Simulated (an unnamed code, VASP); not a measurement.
# Cross-check of TiTe2 between VASP and the unnamed code

One calculation is typed for both programs; each brings its own data sets. How far apart do they land? The cell is taken from a series of runs on this material, whose earlier steps may have relaxed, scaled, displaced or heated it; both programs get it as it stands.

Calculated with the unnamed code; plane waves, with VASP 6.6.1 beside it; PBE.

## Step 1: Starting point

The cell holds 3 atoms: 1 Ti and 2 Te. Cell: a = 3.823 Å, b = 3.823 Å, c = 31.000 Å, α = 90.0°, β = 90.0°, γ = 120.0°. Vacuum lies along c.

Coordinates:

```
Ti Te
1.0
     3.82283    0.00000    0.00000
    -1.91141    3.31066    0.00000
     0.00000    0.00000   31.00000
Ti Te
1 2
Direct
  0.33333 0.66667 0.32258
  0.66667 0.33333 0.37953
  0.66667 0.33333 0.26563
```

## Step 2: VASP: zone-centre phonons, PBE, pair 1

Second derivatives magnify differences that forces hide, and they need a tight electronic threshold.

Lines of VASP's logs that name or quote its potential files are left out.

The input, INCAR:

```
SYSTEM = TiTe2
PREC = Accurate
ENCUT = 500
EDIFF = 1E-08
NELM = 120
ISMEAR = 0
SIGMA = 0.01
LREAL = .FALSE.
ALGO = Normal
GGA = PE
NBANDS = 18
LASPH = .TRUE.
LORBIT = 11
LWAVE = .FALSE.
LCHARG = .FALSE.
ISIF = 2
LDIPOL = .TRUE.
IDIPOL = 3
DIPOL = 0.5 0.5 0.323
LVHAR = .TRUE.
IBRION = 8
GGA_COMPAT = .FALSE.
EFERMI = MIDGAP
NELMDL = -8
KPAR = 2
```

The input, POSCAR:

```
TiTe2
1.0
    3.8228259579      0.0000000000      0.0000000000
   -1.9114129789      3.3106643938      0.0000000000
    0.0000000000      0.0000000000     31.0000000000
Ti Te
1 2
Direct
    0.3333333333      0.6666666667      0.3225806452
    0.6666666667      0.3333333333      0.3795285613
    0.6666666667      0.3333333333      0.2656327290
```

The input, KPOINTS:

```
Automatic mesh
0
Gamma
12 12 1
0 0 0
```

PAW data sets: Ti_sv and Te (PBE family, release 64).

Run with:

```sh
$ mpirun -np 2 vasp_std
```

Numbers of over 12 decimals in the logs are rounded to 6 here.

The program printed:

```text
[banner, memory and clock lines left out]
running    2 mpi-ranks, on    1 nodes
 distrk:  each k-point on    1 cores,    2 groups
 distr:  one band on    1 cores,    1 groups

 POSCAR found type information on POSCAR TiTe
 POSCAR found :  2 types and       3 ions
 LDA part: xc-table for (Slater+PW92), standard interpolation
 POSCAR, INCAR and KPOINTS ok, starting setup
 FFT: planning ... GRIDC
 FFT: planning ... GRID_SOFT
 FFT: planning ... GRID
 WAVECAR not read
 entering main loop
       N       E                     dE             d eps       ncg     rms          rms(c)
DAV:   1     0.148058679837E+03    0.14806E+03   -0.97164E+03   836   0.925E+02
DAV:   2     0.146523447259E+01   -0.14659E+03   -0.14440E+03   932   0.219E+02
DAV:   3    -0.172169600037E+02   -0.18682E+02   -0.18625E+02  1254   0.709E+01
DAV:   4    -0.182873931141E+02   -0.10704E+01   -0.10641E+01   948   0.167E+01
DAV:   5    -0.184010238207E+02   -0.11363E+00   -0.11358E+00  1074   0.421E+00
DAV:   6    -0.184020077392E+02   -0.98392E-03   -0.98384E-03   916   0.499E-01
DAV:   7    -0.184020421674E+02   -0.34428E-04   -0.34428E-04  1094   0.822E-02
DAV:   8    -0.184020424162E+02   -0.24881E-06   -0.24870E-06   924   0.803E-03    0.117E+01
DAV:   9    -0.192774500588E+02   -0.87541E+00   -0.49055E+01   844   0.405E+01    0.190E+01
DAV:  10    -0.165265538783E+02    0.27509E+01   -0.59851E+01   914   0.414E+01    0.703E+00
DAV:  11    -0.160492719432E+02    0.47728E+00   -0.14841E+00   746   0.796E+00    0.371E+00
DAV:  12    -0.158749706597E+02    0.17430E+00   -0.16389E+00   986   0.836E+00    0.190E+00
DAV:  13    -0.158733579382E+02    0.16127E-02   -0.37126E-01   742   0.488E+00    0.110E+00
DAV:  14    -0.158597746890E+02    0.13583E-01   -0.90795E-02   724   0.229E+00    0.315E-01
[...]
DAV:  26    -0.158594484720E+02   -0.14131E-05   -0.38892E-08   792   0.103E-03    0.250E-04
DAV:  27    -0.158594501337E+02   -0.16616E-05   -0.39412E-08   674   0.729E-04    0.374E-04
DAV:  28    -0.158594502794E+02   -0.14571E-06   -0.10708E-09   616   0.354E-04    0.342E-04
DAV:  29    -0.158594509243E+02   -0.64492E-06   -0.93451E-09   548   0.345E-04    0.600E-05
DAV:  30    -0.158594509793E+02   -0.54993E-07    0.38995E-10   538   0.115E-04    0.574E-05
DAV:  31    -0.158594510363E+02   -0.56970E-07    0.45804E-10   516   0.119E-04    0.280E-05
DAV:  32    -0.158594510471E+02   -0.10794E-07    0.84278E-10   404   0.436E-05    0.153E-05
DAV:  33    -0.158594510540E+02   -0.69358E-08    0.89053E-10   390   0.273E-05
   1 F= -.15859451E+02 E0= -.15859451E+02  d E =-.136033-124
 Linear response reoptimize wavefunctions to high precision
DAV:   1    -0.158594510566E+02   -0.26362E-08    0.92959E-10   474   0.155E-05
DAV:   2    -0.158594510566E+02    0.14552E-10    0.92551E-10   396   0.622E-06
 Linear response DOF=           4
 Linear response progress:
  Degree of freedom:   1/  4
       N       E                     dE             d eps       ncg     rms          rms(c)
RMM:   1    -0.739109336010E+00   -0.73911E+00    0.96569E+00  2698   0.133E+02
RMM:   2    -0.703138963906E+00    0.35970E-01   -0.35895E-01  4405   0.464E+00    0.204E-01
RMM:   3    -0.700112928814E+00    0.30260E-02   -0.21645E-02  4997   0.969E-01    0.108E-01
RMM:   4    -0.700533081293E+00   -0.42015E-03   -0.16254E-02  5633   0.466E-01    0.402E-02
RMM:   5    -0.702036266693E+00   -0.15032E-02   -0.82493E-04  5725   0.149E-01    0.158E-02
RMM:   6    -0.702485541911E+00   -0.44928E-03   -0.25678E-04  5874   0.649E-02    0.378E-03
RMM:   7    -0.702447087431E+00    0.38454E-04   -0.52592E-05  6019   0.278E-02    0.378E-03
RMM:   8    -0.702436439420E+00    0.10648E-04   -0.30295E-05  5893   0.140E-02    0.167E-03
RMM:   9    -0.702489952640E+00   -0.53513E-04   -0.29363E-05  6372   0.680E-03    0.254E-04
RMM:  10    -0.702486576935E+00    0.33757E-05   -0.12731E-05  6489   0.325E-03    0.236E-04
RMM:  11    -0.702494441786E+00   -0.78649E-05   -0.91796E-06  6216   0.190E-03    0.565E-05
RMM:  12    -0.702496184632E+00   -0.17428E-05   -0.84474E-06  6653   0.113E-03    0.340E-05
RMM:  13    -0.702495766172E+00    0.41846E-06   -0.60211E-06  6483   0.750E-04    0.302E-05
RMM:  14    -0.702496596393E+00   -0.83022E-06   -0.51413E-06  6287   0.530E-04    0.141E-05
[...]
RMM:  18    -0.702497203837E+00   -0.14103E-08   -0.30127E-06  6217   0.239E-04    0.845E-06
RMM:  19    -0.702497289855E+00   -0.86018E-07   -0.28638E-06  5754   0.213E-04    0.773E-06
RMM:  20    -0.702497247360E+00    0.42495E-07   -0.24794E-06  5505   0.193E-04    0.109E-05
RMM:  21    -0.702497271699E+00   -0.24339E-07   -0.23811E-06  5157   0.174E-04    0.120E-05
RMM:  22    -0.702497239227E+00    0.32472E-07   -0.20739E-06  5087   0.162E-04    0.150E-05
RMM:  23    -0.702497295088E+00   -0.55861E-07   -0.19832E-06  5143   0.150E-04    0.143E-05
RMM:  24    -0.702497313320E+00   -0.18232E-07   -0.17561E-06  4571   0.138E-04    0.153E-05
RMM:  25    -0.702497326196E+00   -0.12876E-07   -0.16683E-06  2874   0.128E-04    0.171E-05
 first order change of Fermi-energy   0.96341E+00
 force on displaced ion       1 direction 1 :  -5.582  -0.001   0.000
 Linear response progress:
  Degree of freedom:   2/  4
       N       E                     dE             d eps       ncg     rms          rms(c)
RMM:   1    -0.762339539754E+00   -0.76234E+00    0.18696E+01   749   0.139E+02
RMM:   2    -0.748858208173E+00    0.13481E-01   -0.39651E-01  1134   0.415E+00    0.495E-01
RMM:   3    -0.728314981538E+00    0.20543E-01   -0.81222E-02  1177   0.121E+00    0.377E-01
RMM:   4    -0.719217240684E+00    0.90977E-02   -0.18672E-02  1194   0.526E-01    0.122E-01
RMM:   5    -0.719431092211E+00   -0.21385E-03   -0.13187E-03  1230   0.192E-01    0.598E-02
RMM:   6    -0.719661243234E+00   -0.23015E-03   -0.52181E-04  1365   0.963E-02    0.434E-02
RMM:   7    -0.720196306416E+00   -0.53506E-03   -0.13543E-04  1341   0.534E-02    0.117E-02
RMM:   8    -0.720200031109E+00   -0.37247E-05   -0.53060E-05  1533   0.242E-02    0.443E-03
RMM:   9    -0.720231596693E+00   -0.31566E-04   -0.22298E-05  1452   0.143E-02    0.380E-03
RMM:  10    -0.720342854574E+00   -0.11126E-03   -0.19207E-05  1335   0.121E-02    0.235E-03
RMM:  11    -0.720370105661E+00   -0.27251E-04   -0.10511E-05  1422   0.720E-03    0.100E-03
RMM:  12    -0.720416767392E+00   -0.46662E-04   -0.61841E-06  1371   0.593E-03    0.494E-04
RMM:  13    -0.720432667076E+00   -0.15900E-04   -0.70293E-06  1456   0.458E-03    0.358E-04
RMM:  14    -0.720438019949E+00   -0.53529E-05   -0.65547E-06  1438   0.325E-03    0.160E-04
[...]
RMM:  24    -0.720427542697E+00   -0.14054E-07   -0.64564E-07  1552   0.557E-04    0.233E-05
RMM:  25    -0.720427529403E+00    0.13294E-07   -0.56550E-07  1360   0.511E-04    0.500E-05
RMM:  26    -0.720427549274E+00   -0.19871E-07   -0.50517E-07  1376   0.460E-04    0.762E-05
RMM:  27    -0.720427557005E+00   -0.77311E-08   -0.42052E-07  1463   0.408E-04    0.884E-05
RMM:  28    -0.720427579354E+00   -0.22349E-07   -0.38045E-07  1314   0.367E-04    0.988E-05
RMM:  29    -0.720427608595E+00   -0.29241E-07   -0.33133E-07  1260   0.333E-04    0.106E-04
RMM:  30    -0.720427630261E+00   -0.21666E-07   -0.30024E-07  1325   0.303E-04    0.110E-04
RMM:  31    -0.720427631570E+00   -0.13094E-08   -0.27345E-07  1346   0.277E-04    0.113E-04
 first order change of Fermi-energy  -0.44650E-01
 force on displaced ion       1 direction 3 :  -0.000   0.000 -23.565
 Linear response progress:
  Degree of freedom:   3/  4
       N       E                     dE             d eps       ncg     rms          rms(c)
RMM:   1    -0.428465904302E-01   -0.42847E-01    0.18087E-02  6450   0.102E+00
RMM:   2    -0.418713567125E-01    0.97523E-03   -0.36594E-03  5477   0.320E-01    0.773E-02
RMM:   3    -0.421032917290E-01   -0.23194E-03   -0.75322E-04  6226   0.121E-01    0.436E-02
RMM:   4    -0.421918769102E-01   -0.88585E-04   -0.13836E-04  6669   0.489E-02    0.332E-02
RMM:   5    -0.423723328836E-01   -0.18046E-03   -0.48502E-05  5786   0.365E-02    0.396E-03
RMM:   6    -0.423708049360E-01    0.15279E-05   -0.11763E-05  6791   0.145E-02    0.356E-03
RMM:   7    -0.423668842157E-01    0.39207E-05   -0.42961E-06  6607   0.714E-03    0.184E-03
RMM:   8    -0.423663111811E-01    0.57303E-06   -0.49652E-07  6476   0.403E-03    0.488E-04
RMM:   9    -0.423675408939E-01   -0.12297E-05   -0.16130E-06  7133   0.196E-03    0.270E-04
RMM:  10    -0.423677219702E-01   -0.18108E-06    0.61598E-07  7205   0.947E-04    0.144E-04
RMM:  11    -0.423678034651E-01   -0.81495E-07   -0.40035E-07  7134   0.505E-04    0.581E-05
RMM:  12    -0.423677998411E-01    0.36240E-08    0.25435E-07  7237   0.281E-04    0.246E-05
RMM:  13    -0.423678119926E-01   -0.12151E-07   -0.86726E-08  7183   0.151E-04    0.119E-05
RMM:  14    -0.423678148267E-01   -0.28341E-08    0.46965E-08  7249   0.862E-05    0.520E-06
 first order change of Fermi-energy  -0.48174E+00
 force on displaced ion       2 direction 1 :  -2.020   0.001   0.003
 Linear response progress:
  Degree of freedom:   4/  4
       N       E                     dE             d eps       ncg     rms          rms(c)
RMM:   1    -0.104828868061E+00   -0.10483E+00   -0.77750E-02  1472   0.207E+00
RMM:   2    -0.777706273823E-01    0.27058E-01   -0.15666E-02  1435   0.525E-01    0.255E-01
RMM:   3    -0.747074373074E-01    0.30632E-02   -0.15234E-02  1403   0.440E-01    0.203E-01
RMM:   4    -0.726212293375E-01    0.20862E-02   -0.19464E-03  1258   0.283E-01    0.874E-02
RMM:   5    -0.725463474797E-01    0.74882E-04   -0.48661E-04  1330   0.157E-01    0.643E-02
RMM:   6    -0.725748529378E-01   -0.28505E-04   -0.11653E-04  1403   0.775E-02    0.358E-02
RMM:   7    -0.726898523206E-01   -0.11500E-03   -0.38416E-05  1598   0.385E-02    0.115E-02
RMM:   8    -0.727574477053E-01   -0.67595E-04   -0.66496E-06  1690   0.190E-02    0.443E-03
RMM:   9    -0.728135241054E-01   -0.56076E-04   -0.74922E-07  1516   0.950E-03    0.151E-03
RMM:  10    -0.728383546962E-01   -0.24831E-04   -0.13795E-06  1638   0.470E-03    0.853E-04
RMM:  11    -0.728724620937E-01   -0.34107E-04   -0.19679E-06  1536   0.329E-03    0.638E-04
RMM:  12    -0.728785379730E-01   -0.60759E-05   -0.27623E-06  1572   0.171E-03    0.260E-04
RMM:  13    -0.728862903369E-01   -0.77524E-05   -0.30678E-06  1584   0.122E-03    0.175E-04
RMM:  14    -0.728870890939E-01   -0.79876E-06   -0.21445E-06  1564   0.826E-04    0.118E-04
[...]
RMM:  21    -0.728839389994E-01    0.27093E-07   -0.74553E-08  1703   0.242E-05    0.551E-06
RMM:  22    -0.728839627606E-01   -0.23761E-07   -0.41464E-08  1693   0.142E-05    0.206E-06
RMM:  23    -0.728839805166E-01   -0.17756E-07   -0.27669E-08  1665   0.721E-06    0.959E-07
RMM:  24    -0.728840142639E-01   -0.33747E-07   -0.15815E-08  1458   0.580E-06    0.152E-06
RMM:  25    -0.728840393724E-01   -0.25109E-07   -0.92985E-09  1375   0.305E-06    0.889E-07
RMM:  26    -0.728840709124E-01   -0.31540E-07   -0.66091E-09  1328   0.263E-06    0.278E-07
RMM:  27    -0.728840810754E-01   -0.10163E-07   -0.37742E-09   933   0.149E-06    0.398E-07
RMM:  28    -0.728840858106E-01   -0.47352E-08   -0.30583E-09   833   0.124E-06    0.149E-07
 first order change of Fermi-energy   0.67351E+00
 force on displaced ion       2 direction 3 :  -0.000   0.000  -3.509
 Linear response finished
```

From OUTCAR (step 2):

```text
ion  position               nearest neighbor table
   1  0.333  0.667  0.323-   2 2.83   2 2.83   2 2.83   3 2.83   3 2.83   3 2.83
   2  0.667  0.333  0.380-   1 2.83   1 2.83   1 2.83   3 3.53
   3  0.667  0.333  0.266-   1 2.83   1 2.83   1 2.83   2 3.53

  LATTYP: Found a hexagonal cell.
 ALAT       =     3.8228259579
 C/A-ratio  =     8.1091842374

 Subroutine GETGRP returns: Found 12 space group operations
 (whereof  6 operations were pure point group operations)

The static configuration has the point symmetry C_3v.
 The point group associated with its full space group is D_3h.

 Found     19 irreducible k-points:

   k-points           NKPTS =     19   k-points in BZ     NKDIM =     19   number of bands    NBANDS=     18

   dimension x,y,z NGX =    28 NGY =   28 NGZ =  240
   dimension x,y,z NGXF=    56 NGYF=   56 NGZF=  480

   ENCUT  =  500.0 eV  36.75 Ry    6.06 a.u.   6.97  6.97 56.52*2*pi/ulx,y,z

   NELECT =      24.0000    total number of electrons

 k-points in reciprocal lattice and weights: Automatic mesh
   0.00000000  0.00000000  0.00000000       0.007
   0.08333333  0.00000000  0.00000000       0.042
   0.16666667  0.00000000  0.00000000       0.042
   0.25000000  0.00000000  0.00000000       0.042
   0.33333333  0.00000000  0.00000000       0.042
   0.41666667  0.00000000  0.00000000       0.042
   0.50000000  0.00000000  0.00000000       0.021
   0.08333333  0.08333333  0.00000000       0.042
   0.16666667  0.08333333  0.00000000       0.083
[...]
0.33333333  0.25000000  0.00000000       0.083
   0.33333333  0.33333333  0.00000000       0.014

 dipolmoment           0.000000      0.000000     -0.000000 electrons x Angstroem

 average (electrostatic) potential at core
       1 -84.2587       2 -96.5611       3 -96.5611

  Total       -1.0923201     -1.0923201      0.0394876     -0.0000000      0.0000000      0.0000000
  in kB       -4.4606599     -4.4606599      0.1612539     -0.0000000      0.0000000      0.0000000
  external PRESSURE =      -2.9200220 kB  Pullay stress =       0.0000000 kB

  energy-cutoff  :      500.00
  volume of cell :      392.34
      direct lattice vectors                 reciprocal lattice vectors
     3.822825958  0.000000000  0.000000000     0.261586588  0.151027087  0.000000000
    -1.911412979  3.310664394  0.000000000     0.000000000  0.302054174  0.000000000
     0.000000000  0.000000000 31.000000000     0.000000000  0.000000000  0.032258065

 POSITION                                       TOTAL-FORCE (eV/Angst)
 -----------------------------------------------------------------------------------
     -0.00000      2.20711     10.00000         0.000000     -0.000000      0.000000
      1.91141      1.10355     11.76539        -0.000000      0.000000      0.014672
      1.91141      1.10355      8.23461        -0.000000      0.000000     -0.014672
 -----------------------------------------------------------------------------------
    total drift:                                0.000001     -0.000001     -0.000020

 Eigenvectors and eigenvalues of the dynamical matrix
 ----------------------------------------------------

   1 f  =   11.099093 THz    69.737658 2PiTHz  370.225891 cm-1    45.902140 meV
             X         Y         Z           dx          dy          dz
     -0.000000  2.207110 10.000000     0.000000    0.000000    0.988926
      1.911413  1.103555 11.765385    -0.000000   -0.000000   -0.104941
      1.911413  1.103555  8.234615    -0.000000   -0.000000   -0.104941

   2 f  =    5.815142 THz    36.537616 2PiTHz  193.972262 cm-1    24.049485 meV
             X         Y         Z           dx          dy          dz
     -0.000000  2.207110 10.000000     0.568193    0.720966   -0.000000
      1.911413  1.103555 11.765385    -0.173627   -0.220311   -0.000000
      1.911413  1.103555  8.234615    -0.173627   -0.220311    0.000000

   3 f  =    5.815142 THz    36.537616 2PiTHz  193.972262 cm-1    24.049485 meV
             X         Y         Z           dx          dy          dz
     -0.000000  2.207110 10.000000    -0.720966    0.568193    0.000000
      1.911413  1.103555 11.765385     0.220311   -0.173627    0.000000
      1.911413  1.103555  8.234615     0.220311   -0.173627   -0.000000

   4 f  =    4.386414 THz    27.560654 2PiTHz  146.315034 cm-1    18.140744 meV
             X         Y         Z           dx          dy          dz
     -0.000000  2.207110 10.000000    -0.000000    0.000000   -0.000000
      1.911413  1.103555 11.765385     0.000000   -0.000000   -0.707107
      1.911413  1.103555  8.234615    -0.000000    0.000000    0.707107

   5 f  =    1.554996 THz     9.770325 2PiTHz   51.869070 cm-1     6.430942 meV
             X         Y         Z           dx          dy          dz
     -0.000000  2.207110 10.000000     0.000000    0.000000   -0.000000
      1.911413  1.103555 11.765385     0.437652    0.555393    0.000000
      1.911413  1.103555  8.234615    -0.437652   -0.555393   -0.000000

   6 f  =    1.554996 THz     9.770325 2PiTHz   51.869070 cm-1     6.430942 meV
             X         Y         Z           dx          dy          dz
     -0.000000  2.207110 10.000000    -0.000000    0.000000    0.000000
      1.911413  1.103555 11.765385    -0.555393    0.437652    0.000000
      1.911413  1.103555  8.234615     0.555393   -0.437652    0.000000

   7 f/i=    0.004884 THz     0.030687 2PiTHz    0.162913 cm-1     0.020199 meV
             X         Y         Z           dx          dy          dz
     -0.000000  2.207110 10.000000     0.124293    0.376719   -0.000000
      1.911413  1.103555 11.765385     0.203373    0.616406   -0.000000
      1.911413  1.103555  8.234615     0.203373    0.616406   -0.000000

   8 f/i=    0.004884 THz     0.030687 2PiTHz    0.162913 cm-1     0.020199 meV
             X         Y         Z           dx          dy          dz
     -0.000000  2.207110 10.000000     0.376719   -0.124293    0.000000
      1.911413  1.103555 11.765385     0.616406   -0.203373    0.000000
      1.911413  1.103555  8.234615     0.616406   -0.203373    0.000000

   9 f/i=    2.950140 THz    18.536276 2PiTHz   98.406077 cm-1    12.200793 meV
             X         Y         Z           dx          dy          dz
     -0.000000  2.207110 10.000000    -0.000000    0.000000    0.148409
      1.911413  1.103555 11.765385    -0.000000    0.000000    0.699276
      1.911413  1.103555  8.234615    -0.000000    0.000000    0.699276

 ELASTIC MODULI CONTR FROM IONIC RELAXATION (kBar)
 Direction    XX          YY          ZZ          XY          YZ          ZX
 --------------------------------------------------------------------------------
 XX         -28.4559    -12.5659    -71.6371     -0.0000      0.0000      0.0000
 YY         -12.5659    -28.4559    -71.6371     -0.0000      0.0000     -0.0000
 ZZ         -71.6371    -71.6371   -250.2021     -0.0000      0.0000     -0.0000
 XY          -0.0000     -0.0000     -0.0000     -7.9450      0.0000     -0.0000
 YZ           0.0000      0.0000      0.0000      0.0000    -31.9689     -0.0000
 ZX           0.0000     -0.0000     -0.0000     -0.0000     -0.0000    -16.4519
 --------------------------------------------------------------------------------

 vacuum level on the upper side and lower side of the slab         2.427         2.427
```

This run has no spin polarisation, so a moment on Ti, if there is one, isn't seen. The gap is read on the k-mesh alone, so it is an upper bound where the band edges lie off the mesh. Energies printed during the response cycles are not total energies of the cell.

## Rerun: the dipole correction in a response run

The input of VASP's phonon run in step 2 combines linear response (IBRION = 8) with the dipole correction (LDIPOL). VASP doesn't warn of that, but in this version the combination can spoil the modes that move atoms along the normal. The modes show it: a free slab can be moved in any direction at no cost, so three of them must be zero, yet only two lie within 10 cm⁻¹ of zero.

The rerun leaves the dipole correction out. Changes to INCAR:

```diff
-LDIPOL = .TRUE.
-IDIPOL = 3
-DIPOL = 0.5 0.5 0.323
-LVHAR = .TRUE.
-KPAR = 2
+KPAR = 8
```

KPAR shares the k points among the ranks. The runs of the test:

| run | LDIPOL |
| --- | --- |
| first run | on |
| rerun | off |
| finite displacements | on |

The modes in cm⁻¹, with imaginary ones negative and each column sorted, so that a row need not be the same vibration throughout:

| no. | first run | rerun | finite displacements |
| --- | --- | --- | --- |
| 1 | -98.4 | -0.1 | -0.1 |
| 2 | -0.2 | -0.1 | -0.1 |
| 3 | -0.2 | 0.0 | -0.1 |
| 4 | 51.9 | 51.9 | 51.8 |
| 5 | 51.9 | 51.9 | 51.8 |
| 6 | 146.3 | 146.3 | 146.3 |
| 7 | 194.0 | 193.9 | 193.8 |
| 8 | 194.0 | 193.9 | 193.8 |
| 9 | 370.2 | 242.8 | 241.6 |

Finite displacements (IBRION = 6) are an independent check, and do work with the dipole correction. Row by row, the rerun and that check differ by at most 1.3 cm⁻¹. Differences are taken before rounding. The first run was on 2 MPI ranks of Intel Xeon 6975P-C (Granite Rapids), shared host. The new runs used another build of VASP 6.6.1, on 8 MPI ranks of AMD EPYC (Zen 4) in a virtual machine, shared host.

Row by row, the first run and the rerun differ most at no. 1 (-98.4 against -0.1 cm⁻¹) and no. 9 (370.2 against 242.8 cm⁻¹). The new values replace the first ones. The other numbers above are still those of the first settings.

(Part 1 of 2 ends here.)

[Lines on the potential files, build, host, timing and source positions are cut from VASP's logs without a mark.]

[Logs are printed without paths, hosts, clocks, repeated set-up lines and the standing remarks that a program may print on its own settings, such as how far it seeks lower states.]

[Hosts, paths, dates, database ids (printed as entryN), source tags and the programs' standing remarks are cut or masked in the printed files.]

[VASP runs that did not converge can be left out without a line of their own.]
